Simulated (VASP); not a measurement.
# NaLiAlCl4 (F-43m) in VASP: further runs

NaLiAlCl4 is run at these levels: PBE; tasks: relaxation of cell and atoms.

Everything below comes from runs of VASP 6.6.1. Logs are shortened: lines on timing, memory, paths and dates and some standing lists are left out, and cuts for length are marked.

## Step 1: The cell of the first run

It takes space group F-43m (No. 216, cubic). The conventional cell has a = 8.745 Å, b = 8.745 Å, c = 8.745 Å, α = 90.00°, β = 90.00°, γ = 90.00°. Within 4.8 Å of Na (site symmetry -43m) lie 12 Cl at 3.63 Å and 4 Li at 3.79 Å and 6 Al at 4.37 Å. Li (site symmetry -43m) has 4 Cl at 1.90 Å within 2.5 Å. Al (site symmetry -43m) has 4 Cl at 1.88 Å within 2.5 Å. Within 2.5 Å of Cl (site symmetry 3m) lie 1 Al at 1.88 Å and 1 Li at 1.90 Å.

The cell was built from a structure type or drawn by symmetry, and may not be a known phase.

## Step 2: Relaxation of cell and atoms, PBE

INCAR

```
ALGO     = Normal         # electronic algorithm
EDIFF    = 1E-7           # SCF threshold, eV
EDIFFG   = -0.04          # ionic threshold
ENCUT    = 750            # plane-wave cutoff, eV
GGA      = PE             # functional
GGA_COMPAT= F            
IBRION   = 2              # ionic algorithm
ISIF     = 3              # what is computed and relaxed
ISMEAR   = 0              # smearing method
LASPH    = T              # aspherical terms in the spheres
LCHARG   = F              # write CHGCAR
LREAL    = F              # projectors in reciprocal space
LWAVE    = F              # write WAVECAR
NELM     = 120            # most SCF steps
NELMIN   = 4            
NSW      = 90             # ionic steps
PREC     = Accurate       # precision mode
SIGMA    = 0.1            # smearing width, eV
```

KPOINTS

```
k-points
0
Gamma
  4 4 4
```

POSCAR

```
NaLiAlCl4
1.0
    0.0000000000      4.3723435000      4.3723435000
    4.3723435000      0.0000000000      4.3723435000
    4.3723435000      4.3723435000      0.0000000000
Na Li Al Cl
1 1 1 4
Direct
    0.0000000000      0.0000000000      0.0000000000
    0.2500000000      0.2500000000      0.2500000000
    0.5000000000      0.5000000000      0.5000000000
    0.3757583900      0.8727248200      0.3757583900
    0.3757583900      0.3757583900      0.3757583900
    0.8727248200      0.3757583900      0.3757583900
    0.3757583900      0.3757583900      0.8727248200
```

Potentials or basis: VASP PAW PBE potentials, release 64 (Na_sv, Li_sv, Al, Cl).

The run is started by

```
$ cat potpaw_PBE.64/Na_sv/POTCAR potpaw_PBE.64/Li_sv/POTCAR potpaw_PBE.64/Al/POTCAR potpaw_PBE.64/Cl/POTCAR > POTCAR
$ mpirun -np 1 vasp_std > vasp.out
```

OUTCAR:

```text
EDIFF = 1E-7
   EDIFFG = -0.04
   ENCUT = 750
   GGA = PE
   IBRION = 2
   ISIF = 3
   ISMEAR = 0
   LASPH = T
   LREAL = F
   NELM = 120
   NELMIN = 4
   NSW = 90
   PREC = Accurate

 ion  position               nearest neighbor table
   1  0.000  0.000  0.000-
   2  0.250  0.250  0.250-   5 1.90   4 1.90   6 1.90   7 1.90
   3  0.500  0.500  0.500-   4 1.88   6 1.88   7 1.88   5 1.88
   4  0.376  0.873  0.376-   3 1.88   2 1.90
   5  0.376  0.376  0.376-   3 1.88   2 1.90
   6  0.873  0.376  0.376-   3 1.88   2 1.90
   7  0.376  0.376  0.873-   3 1.88   2 1.90

  LATTYP: Found a face centered cubic cell.
 ALAT       =     8.7446870000

  Lattice vectors:

 A1 = (   0.0000000000,   4.3723435000,   4.3723435000)
 A2 = (   4.3723435000,   0.0000000000,   4.3723435000)
 A3 = (   4.3723435000,   4.3723435000,   0.0000000000)

Analysis of symmetry for initial positions (statically):
=====================================================================
 Subroutine PRICEL returns:
 Original cell was already a primitive cell.

 Routine SETGRP: Setting up the symmetry group for a
 face centered cubic supercell.

 Subroutine GETGRP returns: Found 24 space group operations
 (whereof 24 operations were pure point group operations)
 out of a pool of 48 trial point group operations.

The static configuration has the point symmetry T_d .

Analysis of symmetry for dynamics (positions and initial velocities):
=====================================================================
 Subroutine PRICEL returns:
 Original cell was already a primitive cell.

 Routine SETGRP: Setting up the symmetry group for a
 face centered cubic supercell.

 Subroutine GETGRP returns: Found 24 space group operations
 (whereof 24 operations were pure point group operations)
 out of a pool of 48 trial point group operations.

The dynamic configuration has the point symmetry T_d .

 Subroutine INISYM returns: Found 24 space group operations
 (whereof 24 operations are pure point group operations),
 and found     1 'primitive' translations

----------------------------------------------------------------------------------------

                                     Primitive cell

  volume of cell :     167.1756

  direct lattice vectors                    reciprocal lattice vectors
     0.000000000  4.372343500  4.372343500    -0.114355151  0.114355151  0.114355151
     4.372343500  0.000000000  4.372343500     0.114355151 -0.114355151  0.114355151
     4.372343500  4.372343500  0.000000000     0.114355151  0.114355151 -0.114355151

  length of vectors
     6.183427477  6.183427477  6.183427477     0.198068931  0.198068931  0.198068931

  position of ions in fractional coordinates (direct lattice)
     0.000000000  0.000000000  0.000000000
     0.250000000  0.250000000  0.250000000
     0.500000000  0.500000000  0.500000000
     0.375758390  0.872724820  0.375758390
     0.375758390  0.375758390  0.375758390
     0.872724820  0.375758390  0.375758390
     0.375758390  0.375758390  0.872724820

  ion indices of the primitive-cell ions
   primitive index   ion index
                 1           1
                 2           2
                 3           3
                 4           4
                 5           5
                 6           6
                 7           7

----------------------------------------------------------------------------------------

 KPOINTS: k-points

Automatic generation of k-mesh.
 Grid dimensions read from file:
 generate k-points for:    4    4    4

 Generating k-lattice:

  Cartesian coordinates                     Fractional coordinates (reciprocal lattice)
    -0.028588788  0.028588788  0.028588788     0.250000000  0.000000000  0.000000000
     0.028588788 -0.028588788  0.028588788     0.000000000  0.250000000  0.000000000
     0.028588788  0.028588788 -0.028588788     0.000000000  0.000000000  0.250000000

  Length of vectors
     0.049517233  0.049517233  0.049517233

  Shift w.r.t. Gamma in fractional coordinates (k-lattice)
     0.000000000  0.000000000  0.000000000

 Subroutine IBZKPT returns following result:
 ===========================================

 Found      8 irreducible k-points:

 Following reciprocal coordinates:
            Coordinates               Weight
  0.000000  0.000000  0.000000      1.000000
  0.250000  0.000000  0.000000      8.000000
  0.500000  0.000000  0.000000      4.000000
  0.250000  0.250000  0.000000      6.000000
  0.500000  0.250000  0.000000     24.000000
 -0.250000  0.250000  0.000000     12.000000
  0.500000  0.500000  0.000000      3.000000
 -0.250000  0.500000  0.250000      6.000000
   k-points           NKPTS =      8   k-points in BZ     NKDIM =      8   number of bands    NBANDS=     25
   number of dos      NEDOS =    301   number of ions     NIONS =      7
   total plane-waves  NPLWV = 175616
   dimension x,y,z NGX =    56 NGY =   56 NGZ =   56
   dimension x,y,z NGXF=   112 NGYF=  112 NGZF=  112
   ions per type =               1   1   1   4
   NGX,Y,Z   is equivalent  to a cutoff of  15.06, 15.06, 15.06 a.u.
   NGXF,Y,Z  is equivalent  to a cutoff of  30.11, 30.11, 30.11 a.u.
 SYSTEM =  unknown system
   PREC   = accura    normal or accurate (medium, high low for compatibility)
   ISTART =      0    job   : 0-new  1-cont  2-samecut
   ICHARG =      2    charge: 1-file 2-atom 10-const
   ISPIN  =      1    spin polarized calculation?
   LNONCOLLINEAR =      F non collinear calculations
   LSORBIT =      F    spin-orbit coupling
   LASPH  =      T    aspherical Exc in radial PAW
   ENCUT  =  750.0 eV  55.12 Ry    7.42 a.u.  13.81 13.81 13.81*2*pi/ulx,y,z
   NELM   =    120;   NELMIN=  4; NELMDL= -5     # of ELM steps
   EDIFF  = 0.1E-06   stopping-criterion for ELM
   LREAL  =      F    real-space projection
   EDIFFG = -.4E-01   stopping-criterion for IOM
   NSW    =     90    number of steps for IOM
   IBRION =      2    ionic relax: 0-MD 1-quasi-New 2-CG
   NFREE  =      1    steps in history (QN), initial steepest desc. (CG)
   ISIF   =      3    stress and relaxation
   ISYM   =      2    0-nonsym 1-usesym 2-fastsym
   POTIM  = 0.5000    time-step for ionic-motion
   TEBEG  =    0.0;   TEEND  =   0.0 temperature during run
   PSTRESS=    0.0 pullay stress
   NELECT =      43.0000    total number of electrons
   NUPDOWN=      -1.0000    fix difference up-down
   EMIN   =  10.00;   EMAX   =-10.00  energy-range for DOS
   EFERMI =   0.00;   METHOD = LEGACY
   ISMEAR =     0;   SIGMA  =   0.10  broadening in eV -4-tet -1-fermi 0-gaus
   EFERMI_NEDOS =   21; number of points for ismear=-14 and -15
   IALGO  =     38    algorithm
   IMIX   =      4    mixing-type and parameters
     AMIX     =   0.40;   BMIX     =  1.00
     AMIX_MAG =   1.60;   BMIX_MAG =  1.00
  volume/ion in A,a.u.               =      23.88       161.17
  Fermi-wavevector in a.u.,A,eV,Ry     =   1.041134  1.967458 14.748177  1.083960
  Thomas-Fermi vector in A             =   2.175741
   LORBIT       =      0    0 simple, 1 ext, 2 COOP (PROOUT), +10 PAW based schemes
   GGA     = PE    functional components
   LHFCALC =     F    Hartree Fock is set to
   AEXX    =    0.0000 exact exchange contribution
   IVDW    =     0    specifies the selected vdW correction
   LEPSILON=     F    determine dielectric tensor
   LRPA    =     F    only Hartree local field effects (RPA)
 conjugate gradient relaxation of ions
 non-spin polarized calculation
 Gauss-broadening in eV      SIGMA  =   0.10
  energy-cutoff  :      750.00
  volume of cell :      167.18
 maximum number of plane-waves:      7848
   NGX = 27   NGY = 27   NGZ = 27

--------------------------------------- Ionic step        1  -------------------------------------------

 number of electron      42.9999998 magnetization

 Free energy of the ion-electron system (eV)
  ---------------------------------------------------
  ext. energy  EPLUGINS =         0.00000000
  ---------------------------------------------------
  free energy    TOTEN  =       -16.99061182 eV

  energy without entropy =      -16.97994080  energy(sigma->0) =      -16.98527631

------------------------ aborting loop because EDIFF is reached ----------------------------------------

  FORCE on cell =-STRESS in cart. coord.  units (eV):
  Direction    XX          YY          ZZ          XY          YZ          ZX
  --------------------------------------------------------------------------------------
  -------------------------------------------------------------------------------------
  Total       27.8325720     27.8325720     27.8325720      0.0000000     -0.0000000     -0.0000000
  in kB      266.7418179    266.7418179    266.7418179      0.0000000     -0.0000000     -0.0000000
  external PRESSURE =     266.7418179 kB  Pullay stress =       0.0000000 kB
[... 272 lines left out ...]
  energy  without entropy=      -22.1625828341  energy(sigma->0) =      -22.17394724

--------------------------------------- Ionic step        8  -------------------------------------------

 number of electron      42.9999989 magnetization

 Free energy of the ion-electron system (eV)
  ---------------------------------------------------
  ext. energy  EPLUGINS =         0.00000000
  ---------------------------------------------------
  free energy    TOTEN  =       -22.19348702 eV

  energy without entropy =      -22.17085424  energy(sigma->0) =      -22.18217063

 E-fermi :   2.3775     XC(G=0):  -6.1841

 val. band max:        2.2873765885   @ k =  -0.2500   0.2500   0.0000
 cond. band min:       2.3903444333   @ k =   0.5000   0.0000   0.0000
 fundamental gap:      0.1029678448
 Fermi energy:         2.3774763170

 k-point     1 :       0.0000    0.0000    0.0000
  band No.  band energies     occupation
      1     -51.9543      2.00000
      2     -46.6277      2.00000
      3     -23.8028      2.00000
      4     -23.8028      2.00000
      5     -23.8028      2.00000
      6     -16.8251      2.00000
[... 247 lines left out ...]
  FREE ENERGIE OF THE ION-ELECTRON SYSTEM (eV)
  ---------------------------------------------------
  free  energy   TOTEN  =       -22.1934870164 eV

  energy  without entropy=      -22.1708542358  energy(sigma->0) =      -22.18217063

 reached required accuracy - stopping structural energy minimisation
```

Run time: 14 min. Hardware: 1 thread of Intel Xeon Platinum 8375C at 2.90GHz (Ice Lake), shared host; peak memory 0.48 GiB.

What came out:

```yaml
Free_energy: -22.1935 eV
Relaxed_volume: 36.30 Å³/atom
Relaxed_cell: a = 7.109 Å, b = 7.109 Å, c = 7.109 Å, α = 60.00°, β = 60.00°, γ = 60.00°
Space_group_after_relaxing_to_0.1_Å: F-43m (No. 216)
Energy_gained_by_relaxing: 743.3 meV/atom
Ionic_steps: 8
Pressure_after_relaxing: 0.0 GPa
Largest_force_after_relaxing: 0.010 eV/Å
Band_gap_on_the_k_mesh: zero (an odd number of electrons rules out a gap without spin polarisation)
```

Forces on the atoms (eV/Å):
```
Na   0.000  0.000  0.000
Li   0.000  0.000  0.000
Al   0.000  0.000  0.000
Cl  -0.006  0.006 -0.006
Cl   0.006  0.006  0.006
Cl   0.006 -0.006 -0.006
Cl  -0.006 -0.006  0.006
```

The path:
```
step  energy change (eV)  largest force (eV/Å)  pressure (GPa)  volume (Å³)
   1              0.0000                3.7334           26.67       167.18
   2             -3.5354                2.1328           -2.22       283.01
   3             -4.1536                2.6772            2.77       228.94
   4             -4.1526                2.6454            2.32       233.21
   5             -4.9836                1.1907           -1.38       259.41
   6             -5.0210                0.9239           -2.06       266.43
   7             -5.1947                0.2395            0.55       251.76
   8             -5.2029                0.0101            0.03       254.09
```

Final structure:
```cif
data_structure
_symmetry_space_group_name_H-M 'P 1'
_symmetry_Int_Tables_number 1
_cell_length_a 7.1095
_cell_length_b 7.1095
_cell_length_c 7.1095
_cell_angle_alpha 60.000
_cell_angle_beta 60.000
_cell_angle_gamma 60.000
_cell_volume 254.09
loop_
_atom_site_label
_atom_site_type_symbol
_atom_site_fract_x
_atom_site_fract_y
_atom_site_fract_z
_atom_site_occupancy
Na1 Na 0.00000 0.00000 0.00000 1
Li1 Li 0.25000 0.25000 0.25000 1
Al1 Al 0.50000 0.50000 0.50000 1
Cl1 Cl 0.37799 0.86603 0.37799 1
Cl2 Cl 0.37799 0.37799 0.37799 1
Cl3 Cl 0.86603 0.37799 0.37799 1
Cl4 Cl 0.37799 0.37799 0.86603 1
```

Levels at points of the mesh, in eV from the Fermi level:
```csv
k point,band 17,band 18,band 19,band 20,band 21,band 22,band 23,band 24,band 25
"(0.00, 0.00, 0.00)",-6.33,-6.33,-5.60,-5.60,-5.60,-0.89,0.74,1.40,1.40
"(0.50, 0.00, 0.00)",-6.43,-6.43,-5.93,-5.93,-5.59,0.01,0.65,1.37,2.28
"(0.50, 0.50, 0.00)",-6.62,-6.39,-6.04,-5.81,-5.81,0.16,1.33,1.45,2.55
```

Caveat: the cutoff is under 1.25 times the usual one of these potentials, so pressure, stress and relaxed cells hold a basis-set (Pulay) error; the volume moved by over 15 % at a fixed basis, so the end points are rough; an odd number of electrons without spin polarisation forces a metal; a magnetic or distorted state may lie lower.

## Step 3: Relaxation of cell and atoms, PBE

INCAR, as its differences from that of step 2:

```diff
@@ -3,3 +3,3 @@
 EDIFFG   = -0.04          # ionic threshold
-ENCUT    = 750            # plane-wave cutoff, eV
+ENCUT    = 970            # plane-wave cutoff, eV
 GGA      = PE             # functional
```

KPOINTS is that of step 2.

POSCAR is that of step 2.

Potentials or basis: VASP PAW PBE potentials, release 64 (Na_sv, Li_sv, Al, Cl).

The run is started by

```
$ cat potpaw_PBE.64/Na_sv/POTCAR potpaw_PBE.64/Li_sv/POTCAR potpaw_PBE.64/Al/POTCAR potpaw_PBE.64/Cl/POTCAR > POTCAR
$ mpirun -np 1 vasp_std > vasp.out
```

Run time: 24 min. Hardware: 1 thread of Intel Xeon Platinum 8259CL at 2.50GHz (Skylake/Cascade Lake), shared host; peak memory 0.68 GiB.

It converged, with:

- Free energy: -22.8191 eV
- Relaxed volume: 40.90 Å³/atom
- Relaxed cell: a = 7.398 Å, b = 7.398 Å, c = 7.398 Å, α = 60.00°, β = 60.00°, γ = 60.00°
- Space group after relaxing (to 0.1 Å): F-43m (No. 216)
- Energy gained by relaxing: 832.6 meV/atom
- Ionic steps: 11
- Pressure after relaxing: 0.2 GPa
- Largest force after relaxing: 0.021 eV/Å
- Band gap on the k mesh: zero (an odd number of electrons rules out a gap without spin polarisation)

Forces on the atoms (eV/Å):
```
Na   0.000  0.000  0.000
Li   0.000  0.000  0.000
Al   0.000  0.000  0.000
Cl  -0.012  0.012 -0.012
Cl   0.012  0.012  0.012
Cl   0.012 -0.012 -0.012
Cl  -0.012 -0.012  0.012
```

The path:
| step | energy change (eV) | largest force (eV/Å) | pressure (GPa) | volume (Å³) |
| --- | --- | --- | --- | --- |
| 1 | 0.0000 | 3.7359 | 26.62 | 167.18 |
| 2 | -4.4307 | 2.1440 | 1.08 | 282.75 |
| 3 | -4.3729 | 2.5992 | 3.45 | 236.16 |
| 4 | -4.4430 | 2.2481 | 1.84 | 268.16 |
| 5 | -5.1956 | 1.1925 | -0.33 | 293.92 |
| 6 | -5.3777 | 0.7829 | -1.56 | 318.09 |
| 7 | -5.7083 | 0.6677 | -1.01 | 300.16 |
| 8 | -5.7977 | 0.4090 | 0.86 | 281.04 |
| 9 | -5.8246 | 0.1856 | -0.12 | 288.74 |
| 10 | -5.8281 | 0.0636 | 0.08 | 286.90 |
| 11 | -5.8281 | 0.0209 | 0.15 | 286.30 |

Final structure:
```
Na Li Al Cl
1.0
     0.00000    5.23115    5.23115
     5.23115    0.00000    5.23115
     5.23115    5.23115    0.00000
Na Li Al Cl
1 1 1 4
Direct
  0.00000 0.00000 0.00000
  0.25000 0.25000 0.25000
  0.50000 0.50000 0.50000
  0.38073 0.85780 0.38073
  0.38073 0.38073 0.38073
  0.85780 0.38073 0.38073
  0.38073 0.38073 0.85780
```

Levels at points of the mesh, in eV from the Fermi level:
| k point | band 17 | band 18 | band 19 | band 20 | band 21 | band 22 | band 23 | band 24 | band 25 |
| --- | --- | --- | --- | --- | --- | --- | --- | --- | --- |
| (0.00, 0.00, 0.00) | -6.05 | -6.05 | -5.39 | -5.39 | -5.39 | -0.80 | 0.59 | 1.57 | 1.57 |
| (0.50, 0.00, 0.00) | -6.09 | -6.09 | -5.64 | -5.64 | -5.38 | 0.03 | 0.51 | 1.57 | 2.36 |
| (0.50, 0.50, 0.00) | -6.24 | -6.11 | -5.70 | -5.55 | -5.55 | 0.12 | 1.19 | 1.49 | 2.46 |

Caveat: the volume moved by over 15 % at a fixed basis, so the end points are rough; an odd number of electrons without spin polarisation forces a metal; a magnetic or distorted state may lie lower.

The «fundamental gap» in VASP's log is the distance between the sampled levels on either side of the Fermi energy, which even a metal has on a finite mesh.

Refining the calculation:

A setting needs another look in one of the VASP runs behind these results (NaLiAlCl4, PBE, 4×4×4 mesh, Na_sv Li_sv). ENCUT = 750 eV leaves little margin over the default cutoff (ENMAX) of the Na_sv potential. An incomplete basis shows most in the stress, where it acts as a false pressure (Pulay stress), and so also in a relaxed cell. The usual choice for stresses is about 1.3 times the largest ENMAX.

So the calculation was run again with this line in the INCAR, and nothing else changed:

```
ENCUT = 840
```

|  | first run | second run |
| --- | --- | --- |
| relaxed volume per atom (Å³) | 36.30 | 38.79 |
| relaxed length of the first cell vector (Å) | 7.109 | 7.268 |

With the change the relaxed volume per atom grows by 2.49 Å³ (6.9 %). As far as this setting goes, the second run's values are the better ones. But the second run ends far from its input cell, whose plane waves it kept, so it should be relaxed again from there. The other settings and the input cell are as before, and weren't tested.

Both runs used VASP 6.6.1, the later one in a build with local bug fixes that don't change this comparison. The second took 8.6 min on one core of an Intel Xeon 6975P-C, on a shared host.
